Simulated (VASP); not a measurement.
# WO3: excitons from the Bethe-Salpeter equation, part 3 of 3

Wanted: the lowest vertical excitons of WO3 and its absorption. The cell has space group P4/ncc. The start is a cell from a database of measured crystal structures.

VASP 6.6.1, plane waves and PAW; the level of theory is named at each step.

So far. Step 3 (Empty bands): WAVECAR now holds 504 bands for 128 electrons. Its independent-particle dielectric tensor has xx, yy, zz = 9.6, 9.6, 6.1 on this mesh, which isn't tested for convergence in mesh or bands and lacks local fields. Step 4 (G0W0): GW takes the gap from 0.706 to 1.973 eV. Spin-orbit coupling is left out. The value holds for 504 bands, ENCUTGW = 100 eV and this mesh, and isn't shown to be converged in them.

### Step 5. BSE, Tamm-Dancoff

This step: BSE on G0W0 on LDA, no spin polarisation; plane waves and PAW (W_sv_GW, O_GW) (VASP 6.6.1).

The Bethe-Salpeter equation adds the screened attraction of electron and hole to the quasiparticle pairs; ANTIRES = 0 leaves out the coupling to antiresonant pairs.

Contents of INCAR:

```
SYSTEM = WO3
PREC = Accurate
ENCUT = 440
ISMEAR = 0
SIGMA = 0.01
LREAL = .FALSE.
GGA = CA
NBANDS = 504
LASPH = .TRUE.
ALGO = BSE
NBANDSO = 4
NBANDSV = 4
OMEGAMAX = 25
NEDOS = 1000
CSHIFT = 0.1
PRECFOCK = Fast
LWAVE = .FALSE.
LCHARG = .FALSE.
ENCUTGW = 100
ANTIRES = 0
```

Contents of POSCAR:

```
WO3
1.0
    5.2885000000      0.0000000000      0.0000000000
    0.0000000000      5.2885000000      0.0000000000
    0.0000000000      0.0000000000      7.8626000000
W O
4 12
Direct
    0.5000000000      0.0000000000      0.2832000000
    0.0000000000      0.5000000000      0.2168000000
    0.0000000000      0.5000000000      0.7168000000
    0.5000000000      0.0000000000      0.7832000000
    0.2251000000      0.7749000000      0.2500000000
    0.7251000000      0.7251000000      0.2500000000
    0.7749000000      0.2251000000      0.2500000000
    0.2749000000      0.2749000000      0.2500000000
    0.2749000000      0.7251000000      0.7500000000
    0.7749000000      0.7749000000      0.7500000000
    0.7251000000      0.2749000000      0.7500000000
    0.2251000000      0.2251000000      0.7500000000
    0.5000000000      0.0000000000      0.0030000000
    0.0000000000      0.5000000000      0.4970000000
    0.0000000000      0.5000000000      0.9970000000
    0.5000000000      0.0000000000      0.5030000000
```

Contents of KPOINTS:

```
Automatic mesh
0
Gamma
4 4 2
0 0 0
```

Potentials, in the order of the species: W_sv_GW and O_GW (LDA family, release 64).

Started as:

```
mpirun -np 8 vasp_std
```

The log of the run:

```text
[banner, memory and clock lines left out]
running    8 mpi-ranks, on    1 nodes
 distrk:  each k-point on    8 cores,    1 groups
 distr:  one band on    1 cores,    8 groups

 POSCAR found type information on POSCAR W O
 POSCAR found :  2 types and      16 ions
|                                                                             |
|           W    W    AA    RRRRR   N    N  II  N    N   GGGG   !!!           |
|           W    W   A  A   R    R  NN   N  II  NN   N  G    G  !!!           |
|           W    W  A    A  R    R  N N  N  II  N N  N  G       !!!           |
|           W WW W  AAAAAA  RRRRR   N  N N  II  N  N N  G  GGG   !            |
|           WW  WW  A    A  R   R   N   NN  II  N   NN  G    G                |
|           W    W  A    A  R    R  N    N  II  N    N   GGGG   !!!           |
|                                                                             |
|     For optimal performance we recommend to set                             |
|       NCORE = 2 up to number-of-cores-per-socket                            |
|     NCORE specifies how many cores store one orbital (NPAR=cpu/NCORE).      |
|     This setting can greatly improve the performance of VASP for DFT.       |
|     The default, NCORE=1 might be grossly inefficient on modern             |
|     multi-core architectures or massively parallel machines. Do your [...]  |
|     Unfortunately you need to use the default for GW and RPA                |
|     calculations (for HF NCORE is supported but not extensively tested      |
|     yet).                                                                   |
|                                                                             |

|                                                                             |
|           W    W    AA    RRRRR   N    N  II  N    N   GGGG   !!!           |
|           W    W   A  A   R    R  NN   N  II  NN   N  G    G  !!!           |
|           W    W  A    A  R    R  N N  N  II  N N  N  G       !!!           |
|           W WW W  AAAAAA  RRRRR   N  N N  II  N  N N  G  GGG   !            |
|           WW  WW  A    A  R   R   N   NN  II  N   NN  G    G                |
|           W    W  A    A  R    R  N    N  II  N    N   GGGG   !!!           |
|                                                                             |
|     The default for ENCUTGWSOFT is different in this version of VASP.       |
|     please manually set ENCUTGWSOFT =100 in the INCAR file.                 |
|                                                                             |

 LDA part: xc-table for (Slater(with rela. corr.)+CA(PZ))
 , standard interpolation
 found WAVECAR, reading the header
 POSCAR, INCAR and KPOINTS ok, starting setup
[... 53 lines left out ...]
  [       513 -        528/       528]     8         2.80        0.00

 BSE redistributing all elements
 BSE diagonalizing matrix PDSYEVX_ZHEEVX_DESC
 BSE calculating oscillator strength
```

It took 8.8 s on 8 MPI ranks of Intel Xeon Platinum 8488C (Sapphire Rapids), shared host; peak memory 3.9 GiB; 65 s of CPU time.

From OUTCAR (step 5):

```text
   NELECT =     128.0000    total number of electrons

 E-fermi :   2.5665

[... 9 parts as in an earlier step ...]

[... 1 further part left out ...]
```

This step gave:

```
lowest excitation : 1.479 eV
```

The imaginary dielectric function has structure finer than the step of the table below, so its rows give means over 1 eV, whole bins alone (the curve runs from 0 to 25 eV). Peaks (eV: height): xx 1.9: 0.551, 3.8: 2.79, 4.4: 2.09, 4.8: 1.22, 5.1: 2.51; yy 1.9: 0.886, 2.6: 2.94, 3.8: 2.48, 4.4: 2.11, 4.8: 1.22, 5.1: 2.49; zz 6.1: 3.81.

From 4 filled and 4 empty bands alone, without any pair above OMEGAMAX = 25 eV, so strength is missing wherever others contribute; lines are broadened by CSHIFT, which also makes the tail under the first line. Imaginary dielectric function against photon energy; means over each step:

```csv
photon energy (eV),xx,yy,zz
1,0.0149,0.0285,9.6e-4
2,0.193,0.467,0.00238
3,0.325,0.924,0.00583
4,1.34,1.27,0.0250
5,1.36,1.36,0.175
6,0.188,0.188,1.10
7,0.0281,0.0288,0.0722
8,0.00953,0.0101,0.0118
9,0.00519,0.00556,0.00490
10,0.00324,0.00351,0.00265
11,0.00219,0.00240,0.00164
12,0.00157,0.00173,0.00111
13,0.00117,0.00129,7.9e-4
14,9.0e-4,1.0e-3,5.9e-4
15,7.1e-4,7.9e-4,4.5e-4
16,5.7e-4,6.4e-4,3.6e-4
17,4.6e-4,5.2e-4,3.0e-4
18,4.0e-4,4.3e-4,2.1e-4
19,3.0e-4,3.6e-4,2.0e-4
20,3.0e-4,3.0e-4,1.9e-4
21,2.0e-4,2.8e-4,1.0e-4
```

Some of the lowest 40 states alone, with states under 2.5 meV apart joined, scaled to the strongest line shown. Lines of the exciton spectrum (strongest = 100):

```csv
position (eV),lines merged,oscillator strength
1.479,2,0.0
1.656,4,0.0
1.705,2,0.0
1.951,1,0.0
1.957,2,30
1.963,1,20
2.606,2,100
2.639,2,2.2
2.767,2,5.1
2.770,2,4.6
2.835,2,0.0
3.031,1,0.0
3.046,2,0.0
3.087,4,0.0
```

The lowest excitation lies at 1.479 eV, -495 meV against the direct gap of these orbitals, a distance that this coarse mesh makes far too large. It is dark; the first state with over 2 % of the strongest strength among the lowest 40 lies at 1.958 eV. Peak heights aren't converged with the mesh, least of all at the onset.

### Step 6. Without the electron-hole attraction

This step: BSE on G0W0 on LDA, without the electron-hole attraction, no spin polarisation; plane waves and PAW (W_sv_GW, O_GW) (VASP 6.6.1).

LADDER = .FALSE. removes the attraction and keeps the local fields, which shows what the attraction does.

INCAR: that of step 5 with these lines changed.

```diff
@@ -20 +20,2 @@
 ANTIRES = 0
+LADDER = .FALSE.
```

POSCAR is that of step 5.

KPOINTS is that of step 5.

Started as:

```
mpirun -np 8 vasp_std
```

The log of the run:

```text
[banner, memory and clock lines left out]
 LDA part: xc-table for (Slater(with rela. corr.)+CA(PZ))
 , standard interpolation
 found WAVECAR, reading the header
 POSCAR, INCAR and KPOINTS ok, starting setup
[... 7 lines left out ...]

 Doing            0  frequencies on each core in blocks of            0
 parallelization over k-points
 Using distributed matrix
 Using distributed eigensolver
 allocating two-electron 4 orbital integral table    4    4    4    4
 BSE setting up matrix
 available memory per node:     64.10 GB, setting MAXMEM to     65639
 Calculate matrix elements of the BSE Hamiltonian:
 Workload is divided into blocks of two-electron 4 orbital integrals computed in
  parallel.
 Each block/integral has dimensions  of (   4,   4,   4,   4) orbitals
 Total number of blocks/integrals:                  528
 Number of spins:                                     1
 Number of kpoints:                                  32
 Spin channel:                                        1
  Number of blocks of unoccupied bands:               1
  Number of blocks of occupied bands:                 1
 Number of rows/columns of blocks:                   32

                                                        Time (sec)
               Integrals                 Ranks       Real         CPU
  [         1 -        256/       528]     8         0.70        0.00
  [       257 -        512/       528]     8         1.37        0.00
  [       513 -        528/       528]     8         1.45        0.00

[... 7 parts as in an earlier step ...]
```

Elapsed: 7 s, on 8 MPI ranks; peak memory 3 GiB; 50 s of CPU time.

From OUTCAR (step 6):

```text
   NELECT =     128.0000    total number of electrons

 E-fermi :   2.5665

[... 9 parts as in an earlier step ...]

[... 1 further part left out ...]
```

This step gave:

```yaml
lowest_excitation: 1.974 eV
```

The imaginary dielectric function has structure finer than the step of the table below, so its rows give means over 0.5 eV, whole bins alone (the curve runs from 0 to 25 eV). Peaks (eV: height): xx 2.30: 0.526, 4.13: 2.76, 4.68: 1.68, 5.63: 3.48; yy 3.00: 2.56, 4.13: 2.78, 4.68: 1.69, 5.63: 3.48; zz 6.68: 3.45.

From 4 filled and 4 empty bands alone, without any pair above OMEGAMAX = 25 eV, so strength is missing wherever others contribute; lines are broadened by CSHIFT, which also makes the tail under the first line. The imaginary dielectric function by photon energy; means over each step:

```csv
photon energy (eV),xx,yy,zz
0.5,0.00307,0.00529,3.5e-4
1.0,0.00723,0.0126,6.9e-4
1.5,0.0162,0.0277,0.00112
2.0,0.102,0.131,0.00167
2.5,0.220,0.380,0.00241
3.0,0.126,1.40,0.00348
3.5,0.246,0.363,0.00553
4.0,1.37,1.40,0.0137
4.5,0.990,0.983,0.0219
5.0,1.06,1.07,0.121
5.5,1.95,1.95,0.116
6.0,0.591,0.592,0.143
6.5,0.147,0.149,1.58
7.0,0.0648,0.0659,0.651
7.5,0.0221,0.0232,0.0677
8.0,0.0135,0.0143,0.0245
8.5,0.00924,0.00990,0.0127
9.0,0.00676,0.00730,0.00776
9.5,0.00514,0.00561,0.00522
10.0,0.00406,0.00443,0.00373
10.5,0.00325,0.00358,0.00283
11.0,0.00267,0.00295,0.00217
11.5,0.00224,0.00249,0.00174
12.0,0.00188,0.00210,0.00141
12.5,0.00161,0.00178,0.00117
13.0,0.00137,0.00155,9.7e-4
13.5,0.00121,0.00135,8.4e-4
14.0,0.00105,0.00118,7.1e-4
14.5,9.4e-4,0.00104,6.1e-4
15.0,8.2e-4,9.2e-4,5.4e-4
15.5,7.4e-4,8.2e-4,4.9e-4
16.0,6.6e-4,7.4e-4,4.0e-4
16.5,6.0e-4,6.8e-4,4.0e-4
17.0,5.3e-4,6.0e-4,3.0e-4
17.5,5.0e-4,5.4e-4,3.0e-4
18.0,4.3e-4,5.0e-4,3.0e-4
18.5,4.0e-4,4.6e-4,2.3e-4
19.0,4.0e-4,4.0e-4,2.0e-4
19.5,3.0e-4,4.0e-4,2.0e-4
20.0,3.0e-4,3.5e-4,2.0e-4
20.5,3.0e-4,3.0e-4,2.0e-4
```

The lowest excitation lies at 1.974 eV, +495 meV against the Tamm-Dancoff singlet. It is dark; the first state with over 2 % of the strongest strength among the lowest 40 lies at 2.313 eV. Peak heights aren't converged with the mesh, least of all at the onset.

### Step 7. Independent quasiparticles

This step: BSE on G0W0 on LDA, independent quasiparticles, no spin polarisation; plane waves and PAW (W_sv_GW, O_GW) (VASP 6.6.1).

With LADDER and LHARTREE off the pairs don't interact at all, so the lowest line must equal the direct gap.

INCAR: that of step 6 with these lines changed.

```diff
@@ -21 +21,2 @@
 LADDER = .FALSE.
+LHARTREE = .FALSE.
```

POSCAR is that of step 6.

KPOINTS is that of step 6.

Started as:

```
mpirun -np 8 vasp_std
```

The log of the run:

```text
[banner, memory and clock lines left out]
 LDA part: xc-table for (Slater(with rela. corr.)+CA(PZ))
 , standard interpolation
 found WAVECAR, reading the header
 POSCAR, INCAR and KPOINTS ok, starting setup
 FFT: planning ... GRIDC
 FFT: planning ... GRID_SOFT
 FFT: planning ... GRID
 reading WAVECAR
 the WAVECAR file was read successfully
 initial charge from wavefunction
 available memory per node:     63.93 GB, setting MAXMEM to     65462

 Doing            0  frequencies on each core in blocks of            0
 parallelization over k-points
 Using distributed matrix
 Using distributed eigensolver
 allocating two-electron 4 orbital integral table    4    4    4    4
 BSE setting up matrix
 available memory per node:     63.85 GB, setting MAXMEM to     65382
 Calculate matrix elements of the BSE Hamiltonian:
 Workload is divided into blocks of two-electron 4 orbital integrals computed in
  parallel.
 Each block/integral has dimensions  of (   4,   4,   4,   4) orbitals
 Total number of blocks/integrals:                  528
 Number of spins:                                     1
 Number of kpoints:                                  32
 Spin channel:                                        1
  Number of blocks of unoccupied bands:               1
  Number of blocks of occupied bands:                 1
 Number of rows/columns of blocks:                   32

                                                        Time (sec)
               Integrals                 Ranks       Real         CPU
  [         1 -        256/       528]     8         0.24        0.00
  [       257 -        512/       528]     8         0.45        0.00
  [       513 -        528/       528]     8         0.47        0.00

[... 7 parts as in an earlier step ...]
```

Wall time 6.6 s (8 MPI ranks); peak memory 3 GiB; 47 s of CPU time.

Parts of OUTCAR (step 7):

```text
   NELECT =     128.0000    total number of electrons

 E-fermi :   2.5665

[... 9 parts as in an earlier step ...]

[... 1 further part left out ...]
```

The imaginary dielectric function has structure finer than the step of the table below, so its rows give means over 0.5 eV, whole bins alone (the curve runs from 0 to 25 eV). Peaks (eV: height): xx 2.30: 0.528, 4.13: 2.79, 4.68: 1.73, 5.13: 1.27, 5.63: 3.49; yy 3.00: 2.55, 4.13: 2.81, 4.68: 1.74, 5.63: 3.49; zz 5.56: 1.81, 5.81: 2.16.

From 4 filled and 4 empty bands alone, without any pair above OMEGAMAX = 25 eV, so strength is missing wherever others contribute; lines are broadened by CSHIFT, which also makes the tail under the first line. Table of imaginary dielectric function by photon energy; means over each step:

```csv
photon energy (eV),xx,yy,zz
0.5,0.00310,0.00532,5.2e-4
1.0,0.00729,0.0127,0.00111
1.5,0.0163,0.0279,0.00181
2.0,0.103,0.133,0.00273
2.5,0.221,0.383,0.00409
3.0,0.129,1.41,0.00632
3.5,0.254,0.370,0.0110
4.0,1.39,1.41,0.0298
4.5,1.00,0.996,0.0568
5.0,1.05,1.06,0.324
5.5,1.98,1.98,1.18
6.0,0.532,0.535,0.999
6.5,0.141,0.143,0.0872
7.0,0.0587,0.0600,0.0451
7.5,0.0215,0.0225,0.0165
8.0,0.0132,0.0140,0.00857
8.5,0.00912,0.00976,0.00557
9.0,0.00668,0.00721,0.00392
9.5,0.00511,0.00555,0.00293
10.0,0.00401,0.00439,0.00224
10.5,0.00325,0.00355,0.00179
11.0,0.00265,0.00292,0.00142
11.5,0.00220,0.00245,0.00117
12.0,0.00187,0.00207,9.7e-4
12.5,0.00159,0.00178,8.3e-4
13.0,0.00137,0.00152,7.1e-4
13.5,0.00120,0.00133,6.1e-4
14.0,0.00105,0.00116,5.2e-4
14.5,9.2e-4,0.00104,4.7e-4
15.0,8.1e-4,9.2e-4,4.0e-4
15.5,7.2e-4,8.1e-4,3.9e-4
16.0,6.6e-4,7.4e-4,3.0e-4
16.5,6.0e-4,6.6e-4,3.0e-4
17.0,5.1e-4,6.0e-4,3.0e-4
17.5,5.0e-4,5.4e-4,2.0e-4
18.0,4.3e-4,5.0e-4,2.0e-4
18.5,4.0e-4,4.5e-4,2.0e-4
19.0,4.0e-4,4.0e-4,2.0e-4
19.5,3.0e-4,4.0e-4,2.0e-4
20.0,3.0e-4,3.5e-4,1.5e-4
20.5,3.0e-4,3.0e-4,1.0e-4
```

The lowest excitation lies at 1.974 eV, +495 meV against the Tamm-Dancoff singlet. It is dark; the first state with over 2 % of the strongest strength among the lowest 40 lies at 2.313 eV. Peak heights aren't converged with the mesh, least of all at the onset.

### Step 8. Summary

This step: BSE on G0W0 on LDA; plane waves and PAW (VASP 6.6.1).

This step runs nothing: it gathers the runs above.

Cost is wall time times ranks on a shared host, for this step alone, without the steps before it. Excitations by level:

```csv
level,first excitation (eV),cost (core minutes)
"BSE, Tamm-Dancoff",1.479,1.17
without the electron-hole attraction,1.974,0.93
independent quasiparticles,1.974,0.88
```

### Step 9. What came out

| Property | Result |
| --- | --- |
| BSE, Tamm-Dancoff | lowest vertical excitation 1.479 eV; direct gap 1.974 eV |
| without the electron-hole attraction | lowest vertical excitation 1.974 eV; direct gap 1.974 eV |
| independent quasiparticles | lowest vertical excitation 1.974 eV; direct gap 1.974 eV |

What this shows: The Bethe-Salpeter equation puts the lowest vertical singlet excitation at 1.479 eV, 0.49 eV below the direct gap of 1.974 eV; the states within 10 meV of it carry 0 % of the strength of the strongest such group among the lowest 40 states. The attraction moves the centre of weight of eps2 xx over the computed range by -0.49 eV against the run without the attraction, a shift that holds the same mesh error. The binding energy was not obtained: in a well-screened crystal the exciton spreads over many cells, and on this mesh its distance from the gap is set by the mesh and is far too large. On such a mesh the heights of single peaks aren't converged either. Bands, response cutoff and mesh of the GW step weren't tested in this session. Only the bands set by NBANDSO and NBANDSV form pairs, and any pair above OMEGAMAX = 25 eV is dropped, so the spectrum is that of this window; the window can cut degenerate bands, and the ratio of directions in the curves is that of the window, not of the crystal. VASP warned in the GW step that its automatic frequency mesh may not suit quasiparticle energies. Spin-orbit coupling is left out; with W in the cell it can split or shift band edges, by an amount that depends on which atoms form them and isn't tested here. The given cell is kept, although it stands at -5.1 GPa at LDA and ENCUT = 440 eV, which holds the mismatch of the given cell with this functional and any basis-set error. The atoms weren't relaxed and carry forces of up to 1.1 eV/Å at LDA in the first static run, so the numbers belong to the given coordinates, and a relaxation would change them. Not tabulated here, as repeats of values shown or as unfit to read for their mesh, reference level or band range: eps2 curves (empty bands); eps1 curves and static values (BSE, empty bands, independent quasiparticles, without the electron-hole attraction); exciton binding energies (BSE); line lists of runs without attraction (independent quasiparticles, without the electron-hole attraction).

### Correction: the frequency grid was too coarse

The log of the G0W0 run holds a warning that should have been acted on:

```text
|     Automatic setting of frequency mesh for GW failed. Frequency mesh       |
|     properly not suitable for determining QP energies. Consider             |
|     increasing number of kpoints.                                           |
```

With NOMEGA = 48 and the range left to VASP, the grid reaches 178 eV, and near 10 eV its points lie 0.95 eV apart. Its first step, 1.07 eV, is too large beside a starting gap of 0.71 eV. The warning suggests more k points, but the grid itself can be refined on the same mesh. A coarse grid also brings a wide broadening, because the default CSHIFT goes as OMEGAMAX/NOMEGA, and that shifts the quasiparticle levels.

The cure is more frequencies, with the end of the grid's dense part (OMEGAMAX) set by hand. CSHIFT is fixed as well, or the broadening would change with every grid. After a fresh ground state and empty bands, the GW step runs with these changes:

```diff
-NOMEGA = 48
+NOMEGA = 384
+MAXMEM = 1400
+OMEGAMAX = 30
+CSHIFT = 0.2
```

MAXMEM only caps each rank's memory. Started by `mpirun -np 28 vasp_std`, it gives these band edges in OUTCAR:

```text
 k-point   7 :       0.0000    0.0000    0.5000
  band No.  KS-energies  QP-energies   sigma(KS)   V_xc(KS)     V^pw_x(r,r')   Z            occupation Imag(sigma)
    ...
     64       1.6629       1.7617     -20.0996     -20.2408     -24.9496       0.6998       2.0000       0.0564
    ...
 k-point   1 :       0.0000    0.0000    0.0000
  band No.  KS-energies  QP-energies   sigma(KS)   V_xc(KS)     V^pw_x(r,r')   Z            occupation Imag(sigma)
    ...
     65       2.3689       3.4026     -14.9052     -16.2395     -11.2949       0.7747       0.0000      -0.0463
```

One finer run alone wouldn't show convergence, so it is part of a series:

| run | NOMEGA | OMEGAMAX (eV) | CSHIFT (eV) | spacing near 10 eV (eV) | grid warning | gap (eV) | wall time |
| --- | --- | --- | --- | --- | --- | --- | --- |
| first run | 48 | default | default | 0.95 | yes | 1.973 | 37 min |
| the same again | 48 | default | default | 0.95 | yes | 1.973 | 9.7 min |
| test | 192 | 30 | 0.4 | 0.26 | no | 1.669 | 13 min |
| test | 192 | 30 | 0.2 | 0.26 | no | 1.638 | 12 min |
| rerun | 384 | 30 | 0.2 | 0.15 | no | 1.641 | 16 min |

Doubling the grid from 192 to 384 points moves the gap by 3 meV, and the warning is gone. Halving the broadening from 0.4 to 0.2 eV moves it by 31 meV. That leaves about 0.03 eV of doubt from the frequency integration. The first run was on 8 MPI ranks of Intel Xeon Platinum 8488C (Sapphire Rapids), shared host. The new runs used another build of VASP 6.6.1, on 28 MPI ranks of AMD EPYC (Zen 3) in a virtual machine, shared host.

The Bethe-Salpeter steps read the quasiparticle levels and the screening, so they were run again on the new ones:

| step | lowest excitation, first (eV) | rerun (eV) | below the direct gap, first (eV) | below it, rerun (eV) | wall time |
| --- | --- | --- | --- | --- | --- |
| BSE, Tamm-Dancoff | 1.479 | 1.208 | 0.495 | 0.434 | 8.8 s → 4.6 s |
| without the electron-hole attraction | 1.974 | 1.642 | -0.001 | 0.000 | 7 s → 4.2 s |
| independent quasiparticles | 1.974 | 1.642 | 0.000 | 0.000 | 6.6 s → 3.8 s |

The quasiparticle gap on this mesh is 1.64 eV, not 1.97 eV: the first grid put it 0.33 eV (20 %) too high. The GW correction to the starting gap is +0.93 eV in place of +1.27 eV. Any other number above that rests on the quasiparticle levels is still that of the coarse grid. The reruns keep the bands, response cutoff and k mesh of the first, so they say nothing about convergence in those.

[Lines on the potential files, build, host, timing and source positions are cut from VASP's logs without a mark.]

[Logs are printed without paths, hosts, clocks, repeated set-up lines and the standing remarks that a program may print on its own settings, such as how far it seeks lower states.]

[Hosts, paths, dates, database ids (printed as entryN), source tags and the programs' standing remarks are cut or masked in the printed files.]

[Pressures printed for these runs are not shown converged in the cutoff: they can be off by several GPa and have the wrong sign.]

[In band tables of VASP the shares of atoms and orbitals are scaled to a sum of 1 inside the atoms' spheres.]
